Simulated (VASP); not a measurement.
# TePdO in VASP: a series of runs, part 3 of 3

VASP 6.6.1. Earlier steps stand in the parts before.

## Step 5: Relaxation of cell and atoms, PBE

This run uses another cell than the first one.

INCAR

```
PREC = Accurate
ENCUT = 600
EDIFF = 1E-7
ISMEAR = -1
SIGMA = 0.02
LREAL = False
LASPH = True
NELM = 100
ALGO = Normal
ISIF = 3
LWAVE = False
LCHARG = False
LDIPOL = True
IDIPOL = 3
DIPOL = 0.5 0.5 0.500
GGA = PE
IBRION = 2
NSW = 80
EDIFFG = -0.005
```

KPOINTS

```
Automatic mesh
0
Gamma
  12 12 1
```

POSCAR

```
TePdO
1.0
    3.5701341800      0.0000000000      0.0000000000
   -1.7850670900      3.0918268948      0.0000000000
    0.0000000000      0.0000000000     18.0000000000
Pd O Te
1 1 1
Direct
    0.0000000000      0.0000000000      0.5000000000
    0.3333333333      0.6666666667      0.5805934046
    0.6666666667      0.3333333333      0.4194065954
```

Potentials or basis: VASP PAW PBE potentials, release 64 (Pd, O, Te).

Launch:

```sh
cat potpaw_PBE.64/Pd/POTCAR potpaw_PBE.64/O/POTCAR potpaw_PBE.64/Te/POTCAR > POTCAR
mpirun -np 1 vasp_std > vasp.out
```

OUTCAR:

```text
PREC = Accurate
   ENCUT = 600
   EDIFF = 1E-7
   ISMEAR = -1
   LREAL = False
   LASPH = True
   NELM = 100
   ISIF = 3
   GGA = PE
   IBRION = 2
   NSW = 80
   EDIFFG = -0.005

 ion  position               nearest neighbor table
   1  0.000  0.000  0.500-   2 2.52   3 2.52   3 2.52   2 2.52   3 2.52   2 2.52
   2  0.333  0.667  0.581-   1 2.52   1 2.52   1 2.52
   3  0.667  0.333  0.419-   1 2.52   1 2.52   1 2.52

  LATTYP: Found a hexagonal cell.
 ALAT       =     3.5701341800
 C/A-ratio  =     5.0418273075

  Lattice vectors:

 A1 = (   3.5701341800,   0.0000000000,   0.0000000000)
 A2 = (  -1.7850670900,   3.0918268948,   0.0000000000)
 A3 = (   0.0000000000,   0.0000000000,  18.0000000000)

Analysis of symmetry for initial positions (statically):
=====================================================================
 Subroutine PRICEL returns:
 Original cell was already a primitive cell.

 Routine SETGRP: Setting up the symmetry group for a
 hexagonal supercell.

 Subroutine GETGRP returns: Found  6 space group operations
 (whereof  6 operations were pure point group operations)
 out of a pool of 24 trial point group operations.

The static configuration has the point symmetry C_3v.

Analysis of symmetry for dynamics (positions and initial velocities):
=====================================================================
 Subroutine PRICEL returns:
 Original cell was already a primitive cell.
[... 349 lines left out ...]
  ---------------------------------------------------
  free energy    TOTEN  =       -13.31315796 eV

  energy without entropy =      -13.31074214  energy(sigma->0) =      -13.31195005

 E-fermi :  -2.1368     XC(G=0):  -3.9778

 val. band max:       -2.1542002544   @ k =   0.1667   0.1667   0.0000
 cond. band min:      -2.0720973438   @ k =   0.3333   0.2500   0.0000
 fundamental gap:      0.0821029106
 Fermi energy:        -2.1367818772

 k-point     1 :       0.0000    0.0000    0.0000
  band No.  band energies     occupation
      1     -18.7338      2.00000
      2     -14.6096      2.00000
      3      -7.0572      2.00000
      4      -7.0572      2.00000
      5      -6.8325      2.00000
      6      -5.0574      2.00000
      7      -5.0574      2.00000
      8      -4.1109      2.00000
      9      -2.5034      2.00000
     10      -2.3786      1.99999
     11      -2.3786      1.99999
     12       0.4928      0.00000
     13       0.4928      0.00000
     14       1.5319      0.00000
[... 313 lines left out ...]
      4      -6.8656      2.00000
      5      -6.0268      2.00000
      6      -5.7016      2.00000
      7      -5.3001      2.00000
      8      -5.1429      2.00000
      9      -3.9335      2.00000
     10      -3.4387      2.00000
     11      -2.9646      2.00000
     12      -2.2443      1.99079
     13      -0.1201      0.00000
     14       3.7288      0.00000
     15       4.5212      0.00000

------------------------ aborting loop because EDIFF is reached ----------------------------------------

 vacuum level on the upper side and lower side of the slab       (xc-potential included)         1.405        -1.548

  FORCE on cell =-STRESS in cart. coord.  units (eV):
  Direction    XX          YY          ZZ          XY          YZ          ZX
  --------------------------------------------------------------------------------------
  -------------------------------------------------------------------------------------
  Total        0.0036681      0.0036681     -0.0052698      0.0000000      0.0000000      0.0000000
  in kB        0.0329223      0.0329223     -0.0472985      0.0000000      0.0000000      0.0000000
  external PRESSURE =       0.0061821 kB  Pullay stress =       0.0000000 kB
[... 18 lines left out ...]
  FREE ENERGIE OF THE ION-ELECTRON SYSTEM (eV)
  ---------------------------------------------------
  free  energy   TOTEN  =       -13.3131579632 eV

  energy  without entropy=      -13.3107421446  energy(sigma->0) =      -13.31195005

 reached required accuracy - stopping structural energy minimisation

 vacuum level on the upper side and lower side of the slab         5.189         2.153
```

OSZICAR:

```text
N       E                     dE             d eps       ncg     rms          rms(c)
DAV:   1     0.170675607986E+03    0.17068E+03   -0.88731E+03   570   0.125E+03
DAV:   2     0.453387974200E+01   -0.16614E+03   -0.15872E+03   804   0.227E+02
DAV:   3    -0.159819191993E+02   -0.20516E+02   -0.19995E+02   714   0.892E+01
[... 346 lines left out ...]
DAV:   1    -0.133131589422E+02   -0.34430E-06   -0.52320E-04   654   0.174E-01    0.102E-02
DAV:   2    -0.133131591037E+02   -0.16151E-06   -0.29987E-05   724   0.493E-02    0.861E-03
DAV:   3    -0.133131581456E+02    0.95813E-06   -0.12128E-05   661   0.194E-02    0.560E-03
DAV:   4    -0.133131580020E+02    0.14358E-06   -0.19280E-06   612   0.885E-03    0.259E-03
DAV:   5    -0.133131579632E+02    0.38826E-07   -0.39808E-07   591   0.639E-03
  21 F= -.13313158E+02 E0= -.13311950E+02  d E =-.885620E-04
```

CONTCAR:

```text
TePdO
   1.00000000000000
     3.6202881287412674   -0.0000000000000000    0.0000000000000000
    -1.8101440643706337    3.1352614885100745    0.0000000000000003
    -0.0000000000000000    0.0000000000000003   15.7267874685382480
  Pd              O               Te
     1     1     1
Direct
     0.0000000000000000    0.0000000000000000    0.5130207856477759
     0.3333333332999970    0.6666666667000030    0.5664832441364956
     0.6666666667000030    0.3333333332999970    0.4204959702157285

  0.00000000E+00  0.00000000E+00  0.00000000E+00
  0.00000000E+00  0.00000000E+00  0.00000000E+00
  0.00000000E+00  0.00000000E+00  0.00000000E+00
```

It took 41 min on 1 thread of Oxide Virtual Turin-like, shared host; peak memory 0.41 GiB.

What came out:

```yaml
Free_energy: -13.3132 eV
Relaxed_cell: a = 3.620 Å, b = 3.620 Å, c = 15.727 Å, α = 90.00°, β = 90.00°, γ = 120.00°
Space_group_after_relaxing_to_0.1_Å: P3m1 (No. 156)
Energy_gained_by_relaxing: 331.7 meV/atom
Ionic_steps: 21
Largest_force_after_relaxing: 0.004 eV/Å
Band_gap_on_the_k_mesh: zero (bands 11 and 12 overlap by 0.09 eV)
```

Forces in eV/Å, atoms in the order of the input:
```
Pd   0.000  0.000 -0.001
O    0.000  0.000  0.004
Te   0.000  0.000 -0.003
```

The path:
| step | energy change (eV) | largest force (eV/Å) | pressure (GPa) | volume (Å³) |
| --- | --- | --- | --- | --- |
| 1 | 0.0000 | 3.6046 | -1.18 | 198.69 |
| 2 | -0.8719 | 1.1670 | -1.03 | 184.85 |
| 3 | -0.9740 | 0.2776 | -0.53 | 179.13 |
| 4 | -0.9779 | 0.2935 | -0.37 | 177.79 |
| 5 | -0.9777 | 0.2827 | -0.42 | 178.20 |
| 6 | -0.9766 | 0.2136 | 0.65 | 173.77 |
| 7 | -0.9822 | 0.0556 | 0.06 | 176.08 |
| 8 | -0.9837 | 0.0442 | 0.05 | 176.33 |
| 9 | -0.9871 | 0.0414 | 0.01 | 177.06 |
| 10 | -0.9931 | 0.0683 | -0.06 | 178.43 |
| 11 | -0.9836 | 0.3133 | -0.22 | 180.85 |
| 12 | -0.9944 | 0.0627 | -0.11 | 178.92 |
| 13 | -0.9947 | 0.0474 | -0.13 | 179.17 |
| 14 | -0.9928 | 0.2062 | 0.32 | 177.37 |
| 15 | -0.9950 | 0.0485 | -0.01 | 178.66 |
| 16 | -0.9950 | 0.0458 | -0.01 | 178.69 |
| 17 | -0.9950 | 0.0409 | -0.03 | 178.75 |
| 18 | -0.9950 | 0.0440 | -0.02 | 178.71 |
| 19 | -0.9951 | 0.0106 | 0.00 | 178.46 |
| 20 | -0.9951 | 0.0044 | -0.01 | 178.53 |
| 21 | -0.9951 | 0.0037 | 0.00 | 178.51 |

Final structure:
```yaml
crystal:
  lattice:
    - [3.62029, 0.00000, 0.00000]
    - [-1.81014, 3.13526, 0.00000]
    - [0.00000, 0.00000, 15.72679]
  atoms:
    - { symbol: Pd, position: [0.00000, 0.00000, 0.51302] }
    - { symbol: O, position: [0.33333, 0.66667, 0.56648] }
    - { symbol: Te, position: [0.66667, 0.33333, 0.42050] }
```

Levels at points of the mesh, in eV from the Fermi level:
```tsv
k point	band 8	band 9	band 10	band 11	band 12	band 13	band 14	band 15
(0.00, 0.00, 0.00)	-1.97	-0.37	-0.24	-0.24	2.63	2.63	3.67	5.22
(0.50, 0.00, 0.00)	-2.66	-2.02	-1.71	-0.68	1.23	1.94	4.66	5.83
```

Caveat: the relaxation moved the vacuum too, so the length across it says nothing of the material; spin-orbit coupling is left out, which moves the levels of the heavy elements.

## Step 6: Overview

```tsv
task	level	cell	cutoff (eV)	gap on the mesh (eV)	largest force (eV/Å)
single point	PBE	a = 3.617, b = 3.617, c = 29.603 Å, angles 90.0, 90.0, 120.0°, 3 atoms, atomic positions A	520	none	0.03
single point	r2SCAN	a = 3.583, b = 3.583, c = 29.603 Å, angles 90.0, 90.0, 120.0°, 3 atoms, atomic positions B	520	none	0.02
relaxation of cell and atoms	PBE	relaxed from a = 3.570, b = 3.570, c = 18.000 Å, angles 90.0, 90.0, 120.0°, 3 atoms, atomic positions C	600	none	-
```

Alike in all rows: potentials or basis VASP PAW PBE potentials, release 64 (Pd, O, Te); no spin polarisation; k mesh 12 × 12 × 1; smearing fermi-dirac 0.02 eV.

Caveats: spin-orbit coupling is left out, which moves the levels of the heavy elements; the PAW data sets were made with another functional, which shifts forces and pressure a little (at least some runs); the relaxation moved the vacuum too, so the length across it says nothing of the material (at least some runs).

Absolute energies hang on the potentials; compare differences alone.

The gap in the log of VASP goes by the Fermi energy; the results here count the filled bands.

Checking the settings:

A setting needs another look in one of the VASP runs behind these results (TePdO, PBE, 12×12×1 mesh). ISIF = 3 relaxes the whole cell, including the vector across the vacuum. That length has no physical value to relax to, so the relaxed volume means nothing, and if the vacuum shrinks the periodic images begin to interact. Only the in-plane vectors should relax.

The run was repeated with this line in the INCAR, all else as before:

```
LATTICE_CONSTRAINTS = .TRUE. .TRUE. .FALSE.
```

|  | first run | second run |
| --- | --- | --- |
| length of the vector across the vacuum (Å) | 15.727 | 18.000 |
| relaxed length of the first cell vector (Å) | 3.620 | 3.620 |
| relaxed length of the second cell vector (Å) | 3.620 | 3.620 |

The first run's third vector and volume are artefacts of the relaxation. The in-plane vectors agree to 0.002 Å, so those stand.

Both runs used VASP 6.6.1, the later one in a build with local bug fixes that don't change this comparison. The second took 24 min on one core of an Intel Xeon Platinum 8259CL, on a shared host.
